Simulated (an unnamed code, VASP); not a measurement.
## Cross-check of W2C between VASP and the unnamed code

Wanted: the spread between two codes on one cell, functional and k mesh. The cell is taken from a series of runs on this material, whose earlier steps may have relaxed, scaled, displaced or heated it; both programs get it as it stands.

Program: the unnamed code. Level of theory: plane waves, with VASP 6.6.1 beside it; PBE. Results are calculated unless marked as measured.

## Step 1: The starting structure

The cell holds 3 atoms: 1 C and 2 W. Cell: a = 2.788 Å, b = 2.853 Å, c = 28.600 Å, α = 90.0°, β = 90.0°, γ = 119.3°. Vacuum lies along c.

## Step 2: VASP: zone-centre phonons, PBE

Second derivatives magnify differences that forces hide, and they need a tight electronic threshold.

Lines of VASP's logs that name or quote its potential files are left out.

File INCAR:

```
SYSTEM = W2C
PREC = Accurate
ENCUT = 600
EDIFF = 1E-08
NELM = 120
ISMEAR = 1
SIGMA = 0.2
LREAL = .FALSE.
ALGO = Normal
GGA = PE
NBANDS = 14
LASPH = .TRUE.
LORBIT = 11
LWAVE = .FALSE.
LCHARG = .FALSE.
ISIF = 2
LDIPOL = .TRUE.
IDIPOL = 3
DIPOL = 0.5 0.5 0.35
LVHAR = .TRUE.
IBRION = 8
GGA_COMPAT = .FALSE.
NELMDL = -8
KPAR = 2
```

File POSCAR:

```
W2C
1.0
    2.7877104740      0.0000000000      0.0000000000
   -1.3938552370      2.4888949369      0.0000000000
    0.0000000000      0.0000000000     28.6000000000
C W
1 2
Direct
    0.0000000000      0.0000000000      0.3496503497
    0.3282051381      0.6564102762      0.3969065630
    0.6717948619      0.3435897238      0.3023941364
```

File KPOINTS:

```
Automatic mesh
0
Gamma
18 18 1
0 0 0
```

PAW data sets: C and W (PBE family, release 64).

Run with:

```bash
mpirun -np 2 vasp_std
```

Numbers of over 12 decimals in the logs are rounded to 6 here.

Output:

```text
[banner, memory and clock lines left out]
running    2 mpi-ranks, on    1 nodes
 distrk:  each k-point on    1 cores,    2 groups
 distr:  one band on    1 cores,    1 groups

 POSCAR found type information on POSCAR C W
 POSCAR found :  2 types and       3 ions
 LDA part: xc-table for (Slater+PW92), standard interpolation
 POSCAR, INCAR and KPOINTS ok, starting setup
 FFT: planning ... GRIDC
 FFT: planning ... GRID_SOFT
 FFT: planning ... GRID
 WAVECAR not read
 entering main loop
       N       E                     dE             d eps       ncg     rms          rms(c)
DAV:   1     0.107444671627E+03    0.10744E+03   -0.56398E+03  2548   0.921E+02
DAV:   2    -0.230982902578E+02   -0.13054E+03   -0.12347E+03  4456   0.184E+02
DAV:   3    -0.362365790875E+02   -0.13138E+02   -0.12710E+02  3594   0.679E+01
DAV:   4    -0.366839930197E+02   -0.44741E+00   -0.44082E+00  3608   0.146E+01
DAV:   5    -0.366978904034E+02   -0.13897E-01   -0.13881E-01  3668   0.221E+00
DAV:   6    -0.366984799892E+02   -0.58959E-03   -0.58952E-03  3878   0.402E-01
DAV:   7    -0.366984896262E+02   -0.96370E-05   -0.96364E-05  3702   0.447E-02
DAV:   8    -0.366984899822E+02   -0.35603E-06   -0.35640E-06  3866   0.604E-03    0.374E+01
DAV:   9    -0.324278372233E+02    0.42707E+01   -0.18705E+01  3408   0.262E+01    0.135E+01
DAV:  10    -0.321509448281E+02    0.27689E+00   -0.18547E+00  2852   0.995E+00    0.688E+00
DAV:  11    -0.321012314460E+02    0.49713E-01   -0.23151E-01  3544   0.364E+00    0.892E-01
DAV:  12    -0.320938181960E+02    0.74133E-02   -0.31765E-02  3568   0.111E+00    0.273E-01
DAV:  13    -0.320927343053E+02    0.10839E-02   -0.48800E-03  3618   0.483E-01    0.106E-01
DAV:  14    -0.320926073306E+02    0.12697E-03   -0.23101E-04  3808   0.116E-01    0.583E-02
[...]
DAV:  21    -0.320929323667E+02   -0.11638E-04   -0.74913E-07  3232   0.235E-03    0.719E-04
DAV:  22    -0.320929402054E+02   -0.78387E-05   -0.28739E-07  3000   0.106E-03    0.695E-04
DAV:  23    -0.320929434435E+02   -0.32381E-05   -0.10150E-07  2988   0.806E-04    0.169E-04
DAV:  24    -0.320929448452E+02   -0.14017E-05   -0.35948E-08  2970   0.471E-04    0.845E-05
DAV:  25    -0.320929450460E+02   -0.20086E-06   -0.25068E-09  2720   0.158E-04    0.526E-05
DAV:  26    -0.320929452112E+02   -0.16514E-06   -0.32429E-09  2394   0.158E-04    0.390E-05
DAV:  27    -0.320929452485E+02   -0.37353E-07   -0.77865E-10  2360   0.876E-05    0.282E-05
DAV:  28    -0.320929452532E+02   -0.46857E-08   -0.93560E-11  2222   0.343E-05
   1 F= -.32092945E+02 E0= -.32093090E+02  d E =0.433571E-03
 Linear response reoptimize wavefunctions to high precision
DAV:   1    -0.320929452560E+02   -0.27765E-08   -0.49857E-11  2342   0.255E-05
DAV:   2    -0.320929452560E+02    0.22737E-10    0.11958E-11  2072   0.113E-05
 Linear response DOF=           6
 Linear response progress:
  Degree of freedom:   1/  6
       N       E                     dE             d eps       ncg     rms          rms(c)
RMM:   1    -0.119992326328E+00   -0.11999E+00    0.52134E-02  6180   0.201E+00
RMM:   2    -0.117783881983E+00    0.22084E-02   -0.42214E-03  4101   0.507E-01    0.256E-01
RMM:   3    -0.118088147981E+00   -0.30427E-03   -0.84668E-04  3994   0.179E-01    0.136E-01
RMM:   4    -0.119211970034E+00   -0.11238E-02   -0.75953E-04  3878   0.157E-01    0.237E-02
RMM:   5    -0.119060476650E+00    0.15149E-03   -0.34594E-05  4201   0.401E-02    0.201E-03
RMM:   6    -0.119081442589E+00   -0.20966E-04   -0.26512E-06  4508   0.812E-03    0.123E-03
RMM:   7    -0.119068988957E+00    0.12454E-04   -0.21532E-07  4246   0.275E-03    0.373E-04
RMM:   8    -0.119073306120E+00   -0.43172E-05   -0.27285E-08  4383   0.940E-04    0.124E-04
RMM:   9    -0.119072471410E+00    0.83471E-06    0.81126E-09  4500   0.309E-04    0.120E-05
RMM:  10    -0.119072384475E+00    0.86935E-07   -0.27210E-09  4780   0.777E-05    0.732E-06
RMM:  11    -0.119072390940E+00   -0.64649E-08   -0.45336E-09  4585   0.230E-05    0.375E-06
 first order change of Fermi-energy   0.12506E-02
 force on displaced ion       1 direction 1 : -14.669   0.000   0.000
 Linear response progress:
  Degree of freedom:   2/  6
       N       E                     dE             d eps       ncg     rms          rms(c)
RMM:   1    -0.120226422877E+00   -0.12023E+00    0.61081E-02  6243   0.204E+00
RMM:   2    -0.118173942555E+00    0.20525E-02   -0.44250E-03  4101   0.532E-01    0.266E-01
RMM:   3    -0.118426115912E+00   -0.25217E-03   -0.93334E-04  3983   0.188E-01    0.141E-01
RMM:   4    -0.119578965365E+00   -0.11528E-02   -0.87068E-04  3988   0.166E-01    0.347E-02
RMM:   5    -0.119533523572E+00    0.45442E-04   -0.65614E-05  4282   0.452E-02    0.254E-02
RMM:   6    -0.119374387118E+00    0.15914E-03   -0.18275E-05  3902   0.258E-02    0.404E-03
RMM:   7    -0.119393443098E+00   -0.19056E-04   -0.80808E-07  4296   0.591E-03    0.898E-04
RMM:   8    -0.119390159898E+00    0.32832E-05   -0.64009E-08  4413   0.136E-03    0.197E-04
RMM:   9    -0.119390581995E+00   -0.42210E-06   -0.19048E-08  4600   0.344E-04    0.855E-05
RMM:  10    -0.119390726205E+00   -0.14421E-06   -0.31180E-10  4561   0.106E-04    0.242E-05
RMM:  11    -0.119390856384E+00   -0.13018E-06   -0.55005E-09  4586   0.386E-05    0.574E-06
RMM:  12    -0.119390850500E+00    0.58839E-08   -0.62547E-10  4738   0.135E-05    0.304E-06
[...]
RMM:  13    -0.144742363174E+00    0.15407E-05   -0.15787E-07  4580   0.661E-04    0.137E-04
RMM:  14    -0.144741370872E+00    0.99230E-06   -0.11901E-08  4707   0.400E-04    0.439E-05
RMM:  15    -0.144740678185E+00    0.69269E-06   -0.57365E-08  4559   0.219E-04    0.161E-05
RMM:  16    -0.144740477800E+00    0.20039E-06    0.25133E-08  4572   0.120E-04    0.153E-05
RMM:  17    -0.144740576479E+00   -0.98679E-07    0.23014E-08  4607   0.448E-05    0.960E-06
RMM:  18    -0.144740776975E+00   -0.20050E-06   -0.69674E-10  4463   0.422E-05    0.120E-05
RMM:  19    -0.144740902436E+00   -0.12546E-06   -0.10710E-08  4361   0.157E-05    0.519E-06
RMM:  20    -0.144741186751E+00   -0.28432E-06   -0.10515E-08  4299   0.195E-05    0.177E-06
RMM:  21    -0.144741220234E+00   -0.33483E-07   -0.39556E-09  4295   0.595E-06    0.120E-06
RMM:  22    -0.144741258981E+00   -0.38747E-07   -0.80818E-09  3991   0.571E-06    0.216E-07
RMM:  23    -0.144741260069E+00   -0.10880E-08    0.26017E-09  2972   0.287E-06    0.141E-07
 first order change of Fermi-energy  -0.26893E-01
 force on displaced ion       1 direction 3 :   0.000   0.316 -19.145
 Linear response progress:
  Degree of freedom:   4/  6
       N       E                     dE             d eps       ncg     rms          rms(c)
RMM:   1    -0.110307693366E+00   -0.11031E+00   -0.99001E-02  8075   0.197E+00
RMM:   2    -0.108039847493E+00    0.22678E-02   -0.31395E-03  7059   0.361E-01    0.197E-01
RMM:   3    -0.106932555129E+00    0.11073E-02   -0.52572E-04  7334   0.133E-01    0.117E-01
RMM:   4    -0.106329546939E+00    0.60301E-03   -0.62440E-04  7247   0.151E-01    0.205E-02
RMM:   5    -0.106345115538E+00   -0.15569E-04   -0.12866E-05  8150   0.199E-02    0.650E-03
RMM:   6    -0.106343665588E+00    0.14499E-05   -0.28992E-06  7892   0.783E-03    0.303E-03
RMM:   7    -0.106343050972E+00    0.61462E-06   -0.33717E-07  7580   0.285E-03    0.657E-04
RMM:   8    -0.106340791158E+00    0.22598E-05   -0.39162E-08  8091   0.963E-04    0.131E-04
RMM:   9    -0.106340460351E+00    0.33081E-06   -0.45096E-09  8433   0.260E-04    0.631E-05
RMM:  10    -0.106340355189E+00    0.10516E-06    0.20820E-09  8016   0.113E-04    0.172E-05
RMM:  11    -0.106340381865E+00   -0.26675E-07   -0.67335E-10  8360   0.333E-05    0.711E-06
RMM:  12    -0.106340404942E+00   -0.23077E-07   -0.35906E-09  7955   0.178E-05    0.116E-06
RMM:  13    -0.106340409547E+00   -0.46052E-08   -0.56010E-09  8180   0.613E-06    0.438E-07
 first order change of Fermi-energy  -0.13531E-02
 force on displaced ion       2 direction 1 :  -7.075   0.019  -0.000
 Linear response progress:
  Degree of freedom:   5/  6
       N       E                     dE             d eps       ncg     rms          rms(c)
RMM:   1    -0.110346341009E+00   -0.11035E+00   -0.98341E-02  4525   0.195E+00
RMM:   2    -0.108094820303E+00    0.22515E-02   -0.32024E-03  3926   0.365E-01    0.199E-01
RMM:   3    -0.107053063473E+00    0.10418E-02   -0.51863E-04  4077   0.131E-01    0.119E-01
RMM:   4    -0.106494082026E+00    0.55898E-03   -0.59390E-04  4043   0.147E-01    0.228E-02
RMM:   5    -0.106521827337E+00   -0.27745E-04   -0.42653E-05  4421   0.321E-02    0.241E-02
RMM:   6    -0.106501236195E+00    0.20591E-04   -0.16721E-05  4309   0.188E-02    0.385E-03
RMM:   7    -0.106503285889E+00   -0.20497E-05   -0.67979E-07  4371   0.455E-03    0.725E-04
RMM:   8    -0.106501776989E+00    0.15089E-05   -0.59764E-08  4540   0.111E-03    0.281E-04
RMM:   9    -0.106500861183E+00    0.91581E-06   -0.10989E-10  4413   0.402E-04    0.866E-05
RMM:  10    -0.106500634289E+00    0.22689E-06   -0.83979E-09  4578   0.139E-04    0.267E-05
RMM:  11    -0.106500650525E+00   -0.16236E-07   -0.68340E-09  4546   0.512E-05    0.804E-06
RMM:  12    -0.106500674574E+00   -0.24049E-07    0.12021E-08  4585   0.225E-05    0.227E-06
RMM:  13    -0.106500679235E+00   -0.46611E-08   -0.99367E-09  4717   0.904E-06    0.103E-06
 first order change of Fermi-energy  -0.11682E+00
 force on displaced ion       2 direction 2 :   0.000  -7.477   0.495
 Linear response progress:
  Degree of freedom:   6/  6
       N       E                     dE             d eps       ncg     rms          rms(c)
RMM:   1    -0.180776710793E+00   -0.18078E+00    0.40741E-02  6855   0.272E+00
RMM:   2    -0.173850255990E+00    0.69265E-02   -0.13700E-02  4032   0.954E-01    0.692E-01
RMM:   3    -0.267342793994E+00   -0.93493E-01   -0.15543E-01  5354   0.158E+00    0.143E+00
RMM:   4    -0.149328911518E+00    0.11801E+00   -0.57677E-02  4700   0.103E+00    0.298E-01
RMM:   5    -0.149530007853E+00   -0.20110E-03   -0.21885E-03  4426   0.231E-01    0.885E-02
RMM:   6    -0.149756719817E+00   -0.22671E-03   -0.10019E-04  4216   0.573E-02    0.201E-02
RMM:   7    -0.149830756788E+00   -0.74037E-04   -0.99174E-06  4273   0.200E-02    0.714E-03
RMM:   8    -0.149880822549E+00   -0.50066E-04   -0.35956E-06  4410   0.850E-03    0.407E-03
RMM:   9    -0.149911897188E+00   -0.31075E-04   -0.15270E-06  4399   0.446E-03    0.186E-03
RMM:  10    -0.149946354398E+00   -0.34457E-04   -0.13185E-06  4433   0.337E-03    0.812E-04
RMM:  11    -0.149955859404E+00   -0.95050E-05   -0.14796E-06  4733   0.226E-03    0.519E-04
RMM:  12    -0.149963773551E+00   -0.79141E-05   -0.12389E-06  4642   0.165E-03    0.252E-04
RMM:  13    -0.149958859814E+00    0.49137E-05   -0.51576E-07  4851   0.119E-03    0.123E-04
RMM:  14    -0.149956419244E+00    0.24406E-05    0.15717E-08  4657   0.511E-04    0.607E-05
RMM:  15    -0.149955068687E+00    0.13506E-05   -0.82868E-08  4669   0.346E-04    0.366E-05
RMM:  16    -0.149954543391E+00    0.52530E-06    0.49312E-08  4572   0.149E-04    0.165E-05
RMM:  17    -0.149954627958E+00   -0.84567E-07    0.64028E-09  4591   0.629E-05    0.108E-05
RMM:  18    -0.149955035185E+00   -0.40723E-06   -0.14238E-08  4443   0.584E-05    0.882E-06
RMM:  19    -0.149955249674E+00   -0.21449E-06    0.17774E-08  4655   0.188E-05    0.762E-06
RMM:  20    -0.149955740857E+00   -0.49118E-06   -0.80848E-10  4421   0.220E-05    0.410E-06
RMM:  21    -0.149955893538E+00   -0.15268E-06   -0.24506E-09  4563   0.921E-06    0.143E-06
RMM:  22    -0.149955987528E+00   -0.93990E-07   -0.12838E-09  4059   0.794E-06    0.738E-07
RMM:  23    -0.149955998082E+00   -0.10554E-07   -0.28536E-09  4037   0.461E-06    0.337E-07
RMM:  24    -0.149955999551E+00   -0.14696E-08   -0.12388E-09  2836   0.358E-06    0.168E-07
 first order change of Fermi-energy   0.42246E+00
 force on displaced ion       2 direction 3 :   0.000   0.514 -19.582
 Linear response finished
```

OUTCAR, selected parts (step 2):

```text
ion  position               nearest neighbor table
   1  0.000  0.000  0.350-   2 2.12   3 2.12   3 2.12   2 2.12   2 2.12   3 2.12
   2  0.328  0.656  0.397-   1 2.12   1 2.12   1 2.12   3 3.14   3 3.14   3 3.20
   3  0.672  0.344  0.302-   1 2.12   1 2.12   1 2.12   2 3.14   2 3.14   2 3.20

  LATTYP: Found a base centered orthorhombic cell.
 ALAT       =     2.7877104740
 B/A-ratio  =     1.7856193892
 C/A-ratio  =    10.2593150425

 Subroutine GETGRP returns: Found  4 space group operations
 (whereof  2 operations were pure point group operations)

The static configuration has the point symmetry C_1h.
 The point group associated with its full space group is C_2h.

 Found     91 irreducible k-points:

   k-points           NKPTS =     91   k-points in BZ     NKDIM =     91   number of bands    NBANDS=     14

   dimension x,y,z NGX =    24 NGY =   24 NGZ =  240
   dimension x,y,z NGXF=    48 NGYF=   48 NGZF=  480

   ENCUT  =  600.0 eV  44.10 Ry    6.64 a.u.   5.57  5.70 57.12*2*pi/ulx,y,z

   NELECT =      16.0000    total number of electrons

 k-points in reciprocal lattice and weights: Automatic mesh
   0.00000000  0.00000000  0.00000000       0.003
   0.05555556 -0.00000000  0.00000000       0.012
   0.11111111 -0.00000000  0.00000000       0.012
   0.16666667 -0.00000000  0.00000000       0.012
   0.22222222 -0.00000000  0.00000000       0.012
   0.27777778  0.00000000  0.00000000       0.012
   0.33333333 -0.00000000  0.00000000       0.012
   0.38888889  0.00000000  0.00000000       0.012
   0.44444444 -0.00000000  0.00000000       0.012
[...]
0.11111111  0.44444444  0.00000000       0.006
   0.00000000  0.50000000  0.00000000       0.003

 dipolmoment           0.000000      0.000000      0.000000 electrons x Angstroem

 average (electrostatic) potential at core
       1 -58.0630       2 -48.5047       3 -48.5047

  Total        3.1836044      0.7667536     -0.0303410      0.0000000     -0.0097515      0.0000000
  in kB       25.7045150      6.1907913     -0.2449741      0.0000000     -0.0787335      0.0000000
  external PRESSURE =      10.5501107 kB  Pullay stress =       0.0000000 kB

  energy-cutoff  :      600.00
  volume of cell :      198.44
      direct lattice vectors                 reciprocal lattice vectors
     2.787710474  0.000000000  0.000000000     0.358717309  0.200892369  0.000000000
    -1.393855237  2.488894937  0.000000000     0.000000000  0.401784738  0.000000000
     0.000000000  0.000000000 28.600000000     0.000000000  0.000000000  0.034965035

 POSITION                                       TOTAL-FORCE (eV/Angst)
 -----------------------------------------------------------------------------------
      0.00000      0.00000     10.00000         0.000000     -0.000000      0.000000
      0.00000      1.63374     11.35153        -0.000000     -0.003398     -0.002433
      1.39386      0.85516      8.64847        -0.000000      0.003398      0.002433
 -----------------------------------------------------------------------------------
    total drift:                                0.000000     -0.000000      0.000008

 Eigenvectors and eigenvalues of the dynamical matrix
 ----------------------------------------------------

   1 f  =   20.416732 THz   128.282112 2PiTHz  681.028881 cm-1    84.436782 meV
             X         Y         Z           dx          dy          dz
      0.000000  0.000000 10.000000    -0.000000   -0.060199    0.965602
      0.000000  1.633736 11.351528     0.000000    0.007635   -0.178706
      1.393855  0.855159  8.648472     0.000000    0.007635   -0.178706

   2 f  =   17.560486 THz   110.335788 2PiTHz  585.754767 cm-1    72.624302 meV
             X         Y         Z           dx          dy          dz
      0.000000  0.000000 10.000000    -0.000000   -0.982221   -0.058774
      0.000000  1.633736 11.351528     0.000000    0.125497    0.012012
      1.393855  0.855159  8.648472     0.000000    0.125497    0.012012

   3 f  =   17.556502 THz   110.310758 2PiTHz  585.621884 cm-1    72.607827 meV
             X         Y         Z           dx          dy          dz
      0.000000  0.000000 10.000000     0.984054   -0.000000   -0.000000
      0.000000  1.633736 11.351528    -0.125773    0.000000    0.000000
      1.393855  0.855159  8.648472    -0.125773    0.000000    0.000000

   4 f  =    5.268432 THz    33.102537 2PiTHz  175.735989 cm-1    21.788476 meV
             X         Y         Z           dx          dy          dz
      0.000000  0.000000 10.000000     0.000000    0.000000   -0.000000
      0.000000  1.633736 11.351528    -0.000000   -0.045283    0.705655
      1.393855  0.855159  8.648472     0.000000    0.045283   -0.705655

   5 f  =    3.169166 THz    19.912456 2PiTHz  105.711994 cm-1    13.106611 meV
             X         Y         Z           dx          dy          dz
      0.000000  0.000000 10.000000     0.000000   -0.000000   -0.000000
      0.000000  1.633736 11.351528    -0.000000   -0.705655   -0.045283
      1.393855  0.855159  8.648472     0.000000    0.705655    0.045283

   6 f  =    3.009916 THz    18.911860 2PiTHz  100.399993 cm-1    12.448007 meV
             X         Y         Z           dx          dy          dz
      0.000000  0.000000 10.000000    -0.000000   -0.000000   -0.000000
      0.000000  1.633736 11.351528     0.707107   -0.000000   -0.000000
      1.393855  0.855159  8.648472    -0.707107    0.000000    0.000000

   7 f/i=    0.000293 THz     0.001839 2PiTHz    0.009764 cm-1     0.001211 meV
             X         Y         Z           dx          dy          dz
      0.000000  0.000000 10.000000     0.177870    0.000000   -0.000000
      0.000000  1.633736 11.351528     0.695831    0.000000   -0.000000
      1.393855  0.855159  8.648472     0.695831    0.000000   -0.000000

   8 f/i=    0.000850 THz     0.005339 2PiTHz    0.028345 cm-1     0.003514 meV
             X         Y         Z           dx          dy          dz
      0.000000  0.000000 10.000000    -0.000000    0.177806   -0.000180
      0.000000  1.633736 11.351528    -0.000000    0.695839   -0.000706
      1.393855  0.855159  8.648472    -0.000000    0.695839   -0.000706

   9 f/i=    1.579903 THz     9.926825 2PiTHz   52.699902 cm-1     6.533952 meV
             X         Y         Z           dx          dy          dz
      0.000000  0.000000 10.000000     0.000000   -0.001704   -0.253294
      0.000000  1.633736 11.351528     0.000000   -0.000509   -0.684046
      1.393855  0.855159  8.648472     0.000000   -0.000509   -0.684046

 ELASTIC MODULI CONTR FROM IONIC RELAXATION (kBar)
 Direction    XX          YY          ZZ          XY          YZ          ZX
 --------------------------------------------------------------------------------
 XX        -237.7165   -156.3741   -348.6711     -0.0000     83.2411      0.0000
 YY        -156.3741   -308.4118   -373.1466     -0.0000    -84.0122      0.0000
 ZZ        -348.6711   -373.1466   -611.9948     -0.0000     25.0212      0.0000
 XY          -0.0000     -0.0000     -0.0000    -48.7038      0.0000     77.3392
 YZ          83.2411    -84.0122     25.0212      0.0000   -122.8355     -0.0000
 ZX           0.0000      0.0000      0.0000     77.3392     -0.0000   -122.8106
 --------------------------------------------------------------------------------

 vacuum level on the upper side and lower side of the slab         2.551         2.551
```

Energies printed during the response cycles are not total energies of the cell. The data set W keeps the semicore shell frozen, which is cheaper and a little less accurate.

## A fault in the set-up: the dipole correction in a response run

The input of VASP's phonon run in step 2 combines linear response (IBRION = 8) with the dipole correction (LDIPOL). VASP doesn't warn of that, but in this version the combination can spoil the modes that move atoms along the normal. The modes show it: a free slab can be moved in any direction at no cost, so three of them must be zero, yet only two lie within 10 cm⁻¹ of zero.

The rerun leaves the dipole correction out. Changes to INCAR:

```diff
-LDIPOL = .TRUE.
-IDIPOL = 3
-DIPOL = 0.5 0.5 0.35
-LVHAR = .TRUE.
-KPAR = 2
+KPAR = 4
```

KPAR shares the k points among the ranks. The runs of the test:

| run | LDIPOL |
| --- | --- |
| first run | on |
| rerun | off |
| finite displacements | on |

The modes in cm⁻¹, with imaginary ones negative and each column sorted, so that a row need not be the same vibration throughout:

| no. | first run | rerun | finite displacements |
| --- | --- | --- | --- |
| 1 | -52.7 | -0.1 | 0.0 |
| 2 | 0.0 | 0.0 | 0.0 |
| 3 | 0.0 | 0.0 | 0.0 |
| 4 | 100.4 | 100.4 | 100.5 |
| 5 | 105.7 | 105.7 | 105.6 |
| 6 | 175.7 | 175.8 | 175.8 |
| 7 | 585.6 | 585.6 | 585.6 |
| 8 | 585.8 | 585.9 | 585.8 |
| 9 | 681.0 | 741.8 | 741.8 |

Finite displacements (IBRION = 6) are an independent check, and do work with the dipole correction. Row by row, the rerun and that check differ by at most 0.2 cm⁻¹. Differences are taken before rounding. The first run was on 2 MPI ranks of Intel Xeon Platinum 8559C (Emerald Rapids), shared host. The new runs used another build of VASP 6.6.1, on 4 MPI ranks of AMD EPYC (Zen 3) in a virtual machine, shared host.

Row by row, the first run and the rerun differ most at no. 1 (-52.7 against -0.1 cm⁻¹) and no. 9 (681.0 against 741.8 cm⁻¹). These values supersede the first ones. Other numbers and conclusions above still rest on the first settings, and may be off too.

(Part 1 of 2 ends here.)

[Lines on the potential files, build, host, timing and source positions are cut from VASP's logs without a mark.]

[Logs are printed without paths, hosts, clocks, repeated set-up lines and the standing remarks that a program may print on its own settings, such as how far it seeks lower states.]

[Hosts, paths, dates, database ids (printed as entryN), source tags and the programs' standing remarks are cut or masked in the printed files.]

[VASP runs that did not converge can be left out without a line of their own.]
